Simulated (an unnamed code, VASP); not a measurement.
# WSeS in two plane-wave programs, part 2 of 2

One calculation is typed for both programs; each brings its own data sets. How far apart do they land? The cell is taken from a series of runs on this material, whose earlier steps may have relaxed, scaled, displaced or heated it; both programs get it as it stands.

VASP 6.6.1 and the unnamed code.

So far: Set-up; VASP: zone-centre phonons, PBEsol, pair 1.

## (3) the unnamed code: zone-centre phonons, PBEsol, pair 1

Level of this step: the unnamed code beside VASP: Kohn-Sham DFT, plane waves, PBEsol (unnamed code).

The unnamed code runs on its PAW soft_1 files.

The same cell, functional and mesh now go to the unnamed code, which takes its cutoff from its data sets.

The input, input.yaml:

```yaml
crystal:
  lattice:
    - [3.303206105, 0.0, 0.0]
    - [-1.6516030525, 2.8606604009, 0.0]
    - [0.0, 0.0, 30.4]
  atoms:
    - { symbol: W, position: [0.3333333333, 0.6666666667, 0.3297372128] }
    - { symbol: S, position: [0.6666666667, 0.3333333333, 0.3790439123] }
    - { symbol: Se, position: [0.6666666667, 0.3333333333, 0.2747715063] }
  periodic: [true, true, false]
kpoints:
  mp_grid: { grid: [12, 12, 1] }
hamiltonian:
  xc: pbesol
  pseudopotentials: { kind: paw, paw: { folder: soft_1 }, xc_functional: pbe }
scf:
  occupations: { method: fixed }
output:
  eigenvalues: true
phonons:
  method: dfpt
```

Started as:

```sh
$ dft run input.yaml --threads 4 --pin off --max-ram 16384MiB --backend cpu --events-out ev --progress --plain --runs-dir out
```

Numbers of over 12 decimals in the logs are rounded to 6 here.

The program printed:

```text
Engine: dft, aarch64-unknown-linux-gnu
Pseudopotentials: kind: paw
Pseudopotential: W, paw, valence charge 14, recommended cutoff 420 eV (normal), soft_1/W.paw
Pseudopotential: S, paw, valence charge 6, recommended cutoff 420 eV (normal), soft_1/S.paw
Pseudopotential: Se, paw, valence charge 16, recommended cutoff 420 eV (normal), soft_1/Se.paw
Functional definition: PBEsol
  exchange = pbesol_x
  correlation = pbesol_c
Crystal: 3 atoms, lattice volume = 287.260 Å³
Basis set: ecut = 420 eV, 5717 PW (Γ), exchange–correlation on 48×48×432 points (8 copies of the dense FFT grid, shifted against one another)
Bands: 22, of which v1, the nominal top of the filled ones, is band 18 counted from 1 (17 counted from 0)
Symmetry: 6 space group operations
k-points: 43 of 144 (irreducible under 2 space group operations, time reversal used)
Non-local potential: W, projectors of the file, l = 0: 3, l = 1: 2, l = 2: 2, l = 3: 1
Non-local potential: S, projectors of the file, l = 0: 2, l = 1: 2, l = 2: 1
Non-local potential: Se, projectors of the file, l = 0: 2, l = 1: 2, l = 2: 3, l = 3: 1
PAW form: soft (Blöchl's): semilocal exchange-correlation on the pseudo side does not see the compensation charge
PAW frozen core: W, regenerated for the run's functional, and the local potential with it (the file was generated under x = pbe(κ = 0.804, μ = 0.219515), c = pbe(β = 0.066725))
PAW frozen core: S, regenerated for the run's functional, and the local potential with it (the file was generated under x = pbe(κ = 0.804, μ = 0.219515), c = pbe(β = 0.066725))
PAW frozen core: Se, regenerated for the run's functional, and the local potential with it (the file was generated under x = pbe(κ = 0.804, μ = 0.219515), c = pbe(β = 0.066725))
PAW one-centre angular grid: W, 590 points (default); XC on 64 Gauss nodes
PAW one-centre angular grid: S, 110 points (default); XC on 64 Gauss nodes
PAW one-centre angular grid: Se, 590 points (default); XC on 64 Gauss nodes
Initial density: superposition of atomic densities (neutral atoms: chi_scale 0, normalization atom)
Initial wavefunctions: pseudopotential atomic-orbital guess
Functional: x = pbesol(κ = 0.804, μ = 0.123457), c = pbesol(β = 0.046)
SCF iter   1: F=—  HF=-16569.183316 eV  |F-HF|=—  |Δ(HF+E_count)|=         —  Δρ=1.81e-2  dr2=1.32e0  ethr=3.10e-3  ⟨swp⟩=7.5  Hψ=5435  notcnv=0  defer=79
preconditioner: auto → Resta (q_TF=auto, 1.930 Å⁻¹)  ε∞=2.2  [insulator: Δε(μ)=1.142 eV  Ē_g=8.635 eV  n_scr=18 (ndim 8)  ℏωp=9.3 eV  f_vac=0.765  ε∞_Penn≈2.2  vacuum switching on, ρ_ref=5.4e-3 e/Å³]
SCF iter   2: F=—  HF=-16568.902239 eV  |F-HF|=—  |Δ(HF+E_count)|=   2.81e-1  Δρ=8.81e-3  dr2=7.92e-1  ethr=3.10e-3  ⟨swp⟩=4.2  Hψ=2041  notcnv=0  defer=82
SCF iter   3: F=—  HF=-16568.896805 eV  |F-HF|=—  |Δ(HF+E_count)|=   5.43e-3  Δρ=6.40e-3  dr2=9.19e-1  ethr=2.20e-3  ⟨swp⟩=4.1  Hψ=1687  notcnv=0  defer=75
SCF iter   4: F=—  HF=-16568.805252 eV  |F-HF|=—  |Δ(HF+E_count)|=   9.16e-2  Δρ=2.43e-3  dr2=1.98e-2  ethr=2.20e-3  ⟨swp⟩=3.3  Hψ=1516  notcnv=0  defer=84
SCF iter   5: F=—  HF=-16568.808853 eV  |F-HF|=—  |Δ(HF+E_count)|=   3.60e-3  Δρ=1.49e-3  dr2=6.34e-3  ethr=5.50e-5  ⟨swp⟩=4.0  Hψ=2135  notcnv=0  defer=84
SCF iter   6: F=—  HF=-16568.807635 eV  |F-HF|=—  |Δ(HF+E_count)|=   1.22e-3  Δρ=3.10e-4  dr2=3.45e-4  ethr=1.76e-5  ⟨swp⟩=3.6  Hψ=2029  notcnv=0  defer=85
SCF iter   7: F=—  HF=-16568.807706 eV  |F-HF|=—  |Δ(HF+E_count)|=   7.10e-5  Δρ=1.23e-4  dr2=4.07e-5  ethr=9.58e-7  ⟨swp⟩=3.0  Hψ=1745  notcnv=0  defer=84
SCF iter   8: F=—  HF=-16568.807734 eV  |F-HF|=—  |Δ(HF+E_count)|=   2.80e-5  Δρ=2.44e-5  dr2=4.83e-6  ethr=1.13e-7  ⟨swp⟩=3.7  Hψ=2169  notcnv=0  defer=84
SCF iter   9: F=—  HF=-16568.807732 eV  |F-HF|=—  |Δ(HF+E_count)|=   2.48e-6  Δρ=1.12e-5  dr2=4.13e-7  ethr=1.34e-8  ⟨swp⟩=2.7  Hψ=1812  notcnv=0  defer=81
SCF iter  10: F=—  HF=-16568.807730 eV  |F-HF|=—  |Δ(HF+E_count)|=   1.74e-6  Δρ=2.95e-6  dr2=6.01e-8  ethr=1.15e-9  ⟨swp⟩=3.4  Hψ=1670  notcnv=0  defer=80
SCF iter  11: F=—  HF=-16568.807730 eV  |F-HF|=—  |Δ(HF+E_count)|=   1.50e-8  Δρ=4.83e-7  dr2=1.90e-9  ethr=1.67e-10  ⟨swp⟩=3.0  Hψ=1921  notcnv=0  defer=80
SCF iter  12: F=—  HF=-16568.807730 eV  |F-HF|=—  |Δ(HF+E_count)|=   2.86e-9  Δρ=2.21e-7  dr2=1.19e-9  ethr=5.27e-12  ⟨swp⟩=3.6  Hψ=2170  notcnv=0  defer=80
SCF iter  13: F=—  HF=-16568.807730 eV  |F-HF|=—  |Δ(HF+E_count)|=  3.42e-10  Δρ=1.08e-7  dr2=3.07e-10  ethr=3.31e-12  ⟨swp⟩=2.8  Hψ=1343  notcnv=0  defer=80
SCF iter  14: F=-16568.807730 eV  HF=-16568.807730 eV  |F-HF|=8.73e-11  |Δ(HF+E_count)|=  1.60e-10  Δρ=5.17e-8  dr2=6.22e-11  ethr=1.00e-12  ⟨swp⟩=20.0  Hψ=9176  notcnv=0
SCF 1 converged in 14 iterations: F = -16568.807730 eV  dr2 = 6.22e-11
  greatest PAW one-centre occupation: 1.000 electrons in one spin orbital (limit 2), on the Se atom at site 2 (counted from 0), in its partial waves of l = 2
DFPT response loops at Γ: preconditioner auto → none (the input reference at scf.mixing.eps_inf says where Resta's filter doesn't serve); β = 0.50; Broyden in place of MSR1
SCF converged after 14 iterations
Free energy (F): -16568.807730 eV
Harris-Foulkes:  -16568.807730 eV  (|F-HF|=8.73e-11)
Internal energy: -16568.807730 eV  (E = F + TS)
E sigma→0 (E₀):  -16568.807730 eV
Fermi energy:    -5.374635 eV
--- Per-component energies (eV) ---
  E_band       = -1146.826344
  E_kinetic    = 637.095966
  E_local      = -79649.773989  (includes V_loc(G=0)·N_el)
  E_nonlocal   = -340.635302
  E_hartree    = 39486.345934
  E_xc         = -437.988856
  E_vxc        = -403.399429  (∫ρ·V_xc dr)
  E_paw        = -11129.514285  (= ΣΔE_a)
  E_vpaw       = -362.804630  (= ΣTr[D̂ρ^β])
  E_aug_tail   = -0.000220  (compensation charges beyond the density's cutoff)
  E_ewald      = 34864.370762
  E_core_change = 1.292259  (= ΣΔE_core)
  E_smearing   = -0.000000  (= −TS)
  E_closure    = -0.000000  (closes the sum)
  Σ components = -16568.807730   (vs F -16568.807730, Δ=0.00e0)
--- Band table (eV; the first three rows and the last of 43) ---
  k-point 0: bands = [... 14 lower, -7.4934, -7.0330, -7.0330, -5.3746, -2.7406, -2.7406, -2.4390, -2.4390]
  k-point 1: bands = [... 14 lower, -7.8084, -7.1766, -6.8886, -5.4497, -2.9143, -2.7438, -2.6024, -2.5024]
  k-point 2: bands = [... 14 lower, -8.2101, -7.4443, -6.8777, -5.7511, -3.2923, -2.8501, -2.8466, -2.0788]
  k-point 42: bands = [... 14 lower, -8.8920, -8.7645, -7.2908, -6.1165, -3.3984, -2.7867, -2.2312, -0.8390]
--- Phonons (Γ-DFPT): 6 representative perturbations + reference, on 43 of 144 k-points (Σ response iterations 27) ---
  k mesh reduced under 2 symmetry operations, with k and −k counted as one. Each operation leaves every solved perturbation unchanged. A smaller set is not used because it would not reduce the number of displacements times k-points to solve
  ASR residual: 7.605e-5 → 0.000e0 eV/Å²; symmetrization residual: 1.139e-5 eV/Å²
  ASR residual per site (eV/Å²): 6.91e-5 7.61e-5 5.32e-5
  Γ frequencies (cm⁻¹): 0.00 0.00 0.00 198.12 198.12 276.93 319.01 319.01 406.34
  non-analytic LO–TO correction: not included (Born effective charges unavailable; polar crystals: no LO–TO splitting at Γ)
```

The job ended after 64 s (4 threads of Arm Neoverse V1, shared host; peak memory 1.3 GiB).

Reading the cycles: dr2 is the Hartree energy of the density residual (eV), the measure of convergence; HF is the Harris–Foulkes estimate of the energy, which meets the free energy F at convergence.

## (4) Comparison

Known differences besides the potentials themselves: fixed occupations in the unnamed code, narrow Gaussian smearing in VASP; the unnamed code cuts the interaction across the vacuum, VASP repeats the sheet with a dipole correction (LDIPOL); the data sets hold 36 valence electrons in the unnamed code (on its PAW soft_1 files) and 18 in VASP; the cutoff is 420 eV in the unnamed code and 600 eV in VASP; the unnamed code makes its cores anew for this functional, VASP keeps those of its PBE data sets. Total energies have different zeros and are not compared.

The two programs side by side:

| quantity | unnamed code | VASP | difference |
| --- | --- | --- | --- |
| frequency 1 of the sorted lists (cm⁻¹) | 0.0 | -26.2 | +26.2 |

That frequency is where the two lists differ most. Here are all the zone-centre modes by rising frequency (cm⁻¹; imaginary ones negative). Three are rigid translations and should lie at zero:

| program | modes |
| --- | --- |
| unnamed code | 0.0, 0.0, 0.0, 198.1, 198.1, 276.9, 319.0, 319.0, 406.3 |
| VASP | -26.2, 0.0, 0.0, 198.9, 198.9, 280.9, 320.5, 320.5, 425.9 |

Not compared: the zone-centre modes one by one (VASP has an acoustic mode far from zero). Where the cell holds vacuum, a pressure given here is an average over it and none of the material.

## (5) VASP: zone-centre phonons, PBEsol, pair 2

Second derivatives magnify differences that forces hide, and they need a tight electronic threshold.

The input, INCAR:

```
SYSTEM = WSeS
PREC = Accurate
ENCUT = 600
EDIFF = 1E-08
NELM = 120
ISMEAR = 0
SIGMA = 0.01
LREAL = .FALSE.
ALGO = Normal
GGA = PS
NBANDS = 15
LASPH = .TRUE.
LORBIT = 11
LWAVE = .FALSE.
LCHARG = .FALSE.
ISIF = 2
LDIPOL = .TRUE.
IDIPOL = 3
DIPOL = 0.5 0.5 0.328
LVHAR = .TRUE.
IBRION = 8
GGA_COMPAT = .FALSE.
EFERMI = MIDGAP
NELMDL = -8
KPAR = 2
```

The input, POSCAR:

```
WSeS
1.0
    3.3352760672      0.0000000000      0.0000000000
   -1.6676380336      2.8884338028      0.0000000000
    0.0000000000      0.0000000000     30.4000000000
W S Se
1 1 1
Direct
    0.3333333333      0.6666666667      0.3297358471
    0.6666666667      0.3333333333      0.3786844993
    0.6666666667      0.3333333333      0.2751322850
```

The input, KPOINTS:

```
Automatic mesh
0
Gamma
12 12 1
0 0 0
```

Potentials, in the order of the species: W, S and Se (PBE family, release 64).

Started as:

```sh
$ mpirun -np 2 vasp_std
```

The program printed:

```text
[banner, memory and clock lines left out]
running    2 mpi-ranks, on    1 nodes
[...]
[... a notice as in an earlier step ...]

 LDA part: xc-table for (Slater+PW92), standard interpolation
 POSCAR, INCAR and KPOINTS ok, starting setup
[...]
entering main loop
       N       E                     dE             d eps       ncg     rms          rms(c)
DAV:   1     0.141689659654E+03    0.14169E+03   -0.58767E+03   570   0.927E+02
DAV:   2    -0.604723111151E+01   -0.14774E+03   -0.13630E+03   982   0.158E+02
DAV:   3    -0.250252433777E+02   -0.18978E+02   -0.18775E+02   823   0.723E+01
DAV:   4    -0.254524989324E+02   -0.42726E+00   -0.42448E+00   788   0.134E+01
[...]
DAV:  29    -0.241315873545E+02   -0.87336E-07    0.28442E-10   663   0.758E-05    0.768E-05
DAV:  30    -0.241315874074E+02   -0.52879E-07    0.43777E-10   579   0.632E-05    0.212E-05
DAV:  31    -0.241315874156E+02   -0.82027E-08    0.71205E-10   628   0.277E-05
   1 F= -.24131587E+02 E0= -.24131587E+02  d E =0.000000E+00
[...]
RMM:   9    -0.711057556368E-01    0.22457E-06   -0.26098E-08  4118   0.606E-05    0.148E-05
RMM:  10    -0.711056364350E-01    0.11920E-06   -0.46435E-09  4041   0.413E-05    0.362E-06
RMM:  11    -0.711056393257E-01   -0.28907E-08   -0.15938E-08  4152   0.295E-05    0.289E-06
 first order change of Fermi-energy   0.12355E-03
 force on displaced ion       3 direction 1 :  -8.618  -0.000  -0.000
 Linear response progress:
  Degree of freedom:   6/  6
       N       E                     dE             d eps       ncg     rms          rms(c)
RMM:   1    -0.137714078576E+00   -0.13771E+00    0.92573E-02  1584   0.191E+00
RMM:   2    -0.123204967920E+00    0.14509E-01   -0.94064E-03   980   0.645E-01    0.298E-01
RMM:   3    -0.119185975629E+00    0.40190E-02   -0.11950E-02  1004   0.377E-01    0.207E-01
RMM:   4    -0.118613920328E+00    0.57206E-03   -0.63098E-04   943   0.127E-01    0.141E-01
[...]
RMM:  24    -0.119149633701E+00   -0.31676E-07   -0.42471E-09   857   0.230E-05    0.526E-07
RMM:  25    -0.119149652039E+00   -0.18338E-07   -0.14225E-09   870   0.229E-05    0.150E-07
RMM:  26    -0.119149661299E+00   -0.92593E-08    0.20280E-09   818   0.227E-05    0.772E-08
 first order change of Fermi-energy  -0.11145E+01
 force on displaced ion       3 direction 3 :  -0.000   0.000 -17.895
 Linear response finished
```

Parts of OUTCAR (step 5):

```text
  Total       -3.6045568     -3.6045568     -0.1133363      0.0000000      0.0000000      0.0000000
  in kB      -19.7194441    -19.7194441     -0.6200288      0.0000000      0.0000000      0.0000000
  external PRESSURE =     -13.3529723 kB  Pullay stress =       0.0000000 kB

 POSITION                                       TOTAL-FORCE (eV/Angst)
 -----------------------------------------------------------------------------------
     -0.00000      1.92562     10.02397         0.000000      0.000000      0.009381
      1.66764      0.96281     11.51201         0.000000      0.000000     -0.039117
      1.66764      0.96281      8.36402        -0.000000     -0.000000      0.029736
 -----------------------------------------------------------------------------------
    total drift:                               -0.000000     -0.000000      0.000111

[... 1 part as in an earlier step ...]

[... 1 further part left out ...]
```

## (6) the unnamed code: zone-centre phonons, PBEsol, pair 2

The same cell, functional and mesh now go to the unnamed code, which takes its cutoff from its data sets.

The cell is taken from a series of runs on this material, whose earlier steps may have relaxed, scaled, displaced or heated it; both programs get it as it stands.

input.yaml, the sections that differ from step 3:

```yaml
crystal:
  lattice:
    - [3.3352760672, 0.0, 0.0]
    - [-1.6676380336, 2.8884338028, 0.0]
    - [0.0, 0.0, 30.4]
  atoms:
    - { symbol: W, position: [0.3333333333, 0.6666666667, 0.3297358471] }
    - { symbol: S, position: [0.6666666667, 0.3333333333, 0.3786844993] }
    - { symbol: Se, position: [0.6666666667, 0.3333333333, 0.275132285] }
  periodic: [true, true, false]
# kpoints, hamiltonian, scf, output, phonons: as in step 3
```

Started as:

```sh
$ dft run input.yaml --threads 4 --pin off --max-ram 16384MiB --backend cpu --events-out ev --progress --plain --runs-dir out
```

The program printed:

```text
[...]
Crystal: 3 atoms, lattice volume = 292.865 Å³
Basis set: ecut = 420 eV, 5777 PW (Γ), exchange–correlation on 48×48×432 points (8 copies of the dense FFT grid, shifted against one another)
Bands: 22, of which v1, the nominal top of the filled ones, is band 18 counted from 1 (17 counted from 0)
Symmetry: 6 space group operations
k-points: 43 of 144 (irreducible under 2 space group operations, time reversal used)
[...]
k-point 2: bands = [... 14 lower, -8.3009, -7.5383, -6.8669, -5.7263, -3.3274, -2.9221, -2.9196, -2.1905]
  k-point 42: bands = [... 14 lower, -8.8619, -8.7737, -7.2615, -6.1598, -3.5018, -2.9140, -2.2734, -0.9510]
[...]
ASR residual: 1.510e-4 → 0.000e0 eV/Å²; symmetrization residual: 1.368e-5 eV/Å²
  ASR residual per site (eV/Å²): 1.51e-4 8.96e-5 3.21e-5
  Γ frequencies (cm⁻¹): 0.00 0.00 0.00 196.07 196.07 275.44 314.14 314.14 401.91
[...]
[key lines of the parts left out:]
SCF converged after 14 iterations
Free energy (F): -16568.748701 eV
Fermi energy:    -5.315315 eV
```

Run time: 69 s. Hardware: 4 threads of Arm Neoverse V1, shared host; peak memory 1.3 GiB.

## (7) Side by side

What differs besides the data sets and the points named for the pairs above, as far as they apply: the data sets hold 36 valence electrons in the unnamed code (on its PAW soft_1 files) and 18 in VASP. Total energies have different zeros and are not compared.

Compared:

| quantity | unnamed code | VASP | difference |
| --- | --- | --- | --- |
| frequency 1 of the sorted lists (cm⁻¹) | 0.0 | -26.1 | +26.1 |

That frequency is where the two lists differ most. Here are all the zone-centre modes by rising frequency (cm⁻¹; imaginary ones negative). Three are rigid translations and should lie at zero:

| program | modes |
| --- | --- |
| unnamed code | 0.0, 0.0, 0.0, 196.1, 196.1, 275.4, 314.1, 314.1, 401.9 |
| VASP | -26.1, 0.0, 0.0, 196.7, 196.7, 279.4, 315.5, 315.5, 421.2 |

Not compared: the zone-centre modes one by one (VASP has an acoustic mode far from zero). Where the cell holds vacuum, a pressure given here is an average over it and none of the material.

## (8) What came out

| Item | Value |
| --- | --- |
| difference in frequency 1 of the sorted lists (zone-centre phonons, PBEsol, pair 1) | 26 cm⁻¹ |
| difference in frequency 1 of the sorted lists (zone-centre phonons, PBEsol, pair 2) | 26 cm⁻¹ |

In words: The difference in frequency 1 of the sorted lists is 26 cm⁻¹ (zone-centre phonons, PBEsol, pair 1). The data sets hold unlike numbers of valence electrons (36 in the unnamed code and 18 in VASP), so part of the differences may come from the potentials. What causes the difference of the zone-centre phonons, PBEsol, pair 1 pair stays open here. What causes the difference of the zone-centre phonons, PBEsol, pair 2 pair stays open here. How closely two codes agree says nothing of how well the functional describes the real material.

## A fault in the set-up: the dipole correction in a response run

The input of VASP's phonon run in step 5 combines linear response (IBRION = 8) with the dipole correction (LDIPOL). VASP doesn't warn of that, but in this version the combination can spoil the modes that move atoms along the normal. The modes show it: a free slab can be moved in any direction at no cost, so three of them must be zero, yet only two lie within 10 cm⁻¹ of zero.

The rerun leaves the dipole correction out. Changes to INCAR:

```diff
-LDIPOL = .TRUE.
-IDIPOL = 3
-DIPOL = 0.5 0.5 0.328
-LVHAR = .TRUE.
-KPAR = 2
+KPAR = 8
```

KPAR shares the k points among the ranks. The runs of the test:

| run | LDIPOL |
| --- | --- |
| first run | on |
| rerun | off |
| finite displacements | on |

The modes in cm⁻¹, with imaginary ones negative and each column sorted, so that a row need not be the same vibration throughout:

| no. | first run | rerun | finite displacements | unnamed code, unchanged |
| --- | --- | --- | --- | --- |
| 1 | -26.1 | 0.0 | 0.0 | 0.0 |
| 2 | 0.0 | 0.0 | 0.0 | 0.0 |
| 3 | 0.0 | 0.0 | 0.0 | 0.0 |
| 4 | 196.7 | 196.7 | 196.7 | 196.1 |
| 5 | 196.7 | 196.7 | 196.7 | 196.1 |
| 6 | 279.4 | 277.1 | 277.0 | 275.4 |
| 7 | 315.5 | 315.5 | 315.5 | 314.1 |
| 8 | 315.5 | 315.5 | 315.5 | 314.1 |
| 9 | 421.2 | 404.3 | 404.3 | 401.9 |

Finite displacements (IBRION = 6) are an independent check, and do work with the dipole correction. Row by row, the rerun and that check differ by at most 0.1 cm⁻¹. The first run was on 2 MPI ranks of Intel Xeon 6975P-C (Granite Rapids), shared host. The new runs used another build of VASP 6.6.1, on 8 MPI ranks of AMD EPYC (Zen 4) in a virtual machine, shared host.

Other runs of this study shared this setting, and were rerun too (modes are numbered from the lowest):

| run | quantity | first | rerun |
| --- | --- | --- | --- |
| PBEsol phonon run, first cell vector 3.303 Å | mode 1 (cm⁻¹) | -26.2 | 0.0 |
|  | mode 9 (cm⁻¹) | 425.9 | 408.9 |

Row by row, the first run and the rerun differ most at no. 1 (-26.1 against 0.0 cm⁻¹) and no. 9 (421.2 against 404.3 cm⁻¹). Row by row, the rerun and the unnamed code differ by at most 2.4 cm⁻¹. The new values replace the first ones. The other numbers above are still those of the first settings.

[Lines on the potential files, build, host, timing and source positions are cut from VASP's logs without a mark.]

[Logs are printed without paths, hosts, clocks, repeated set-up lines and the standing remarks that a program may print on its own settings, such as how far it seeks lower states.]

[Hosts, paths, dates, database ids (printed as entryN), source tags and the programs' standing remarks are cut or masked in the printed files.]

[VASP runs that did not converge can be left out without a line of their own.]
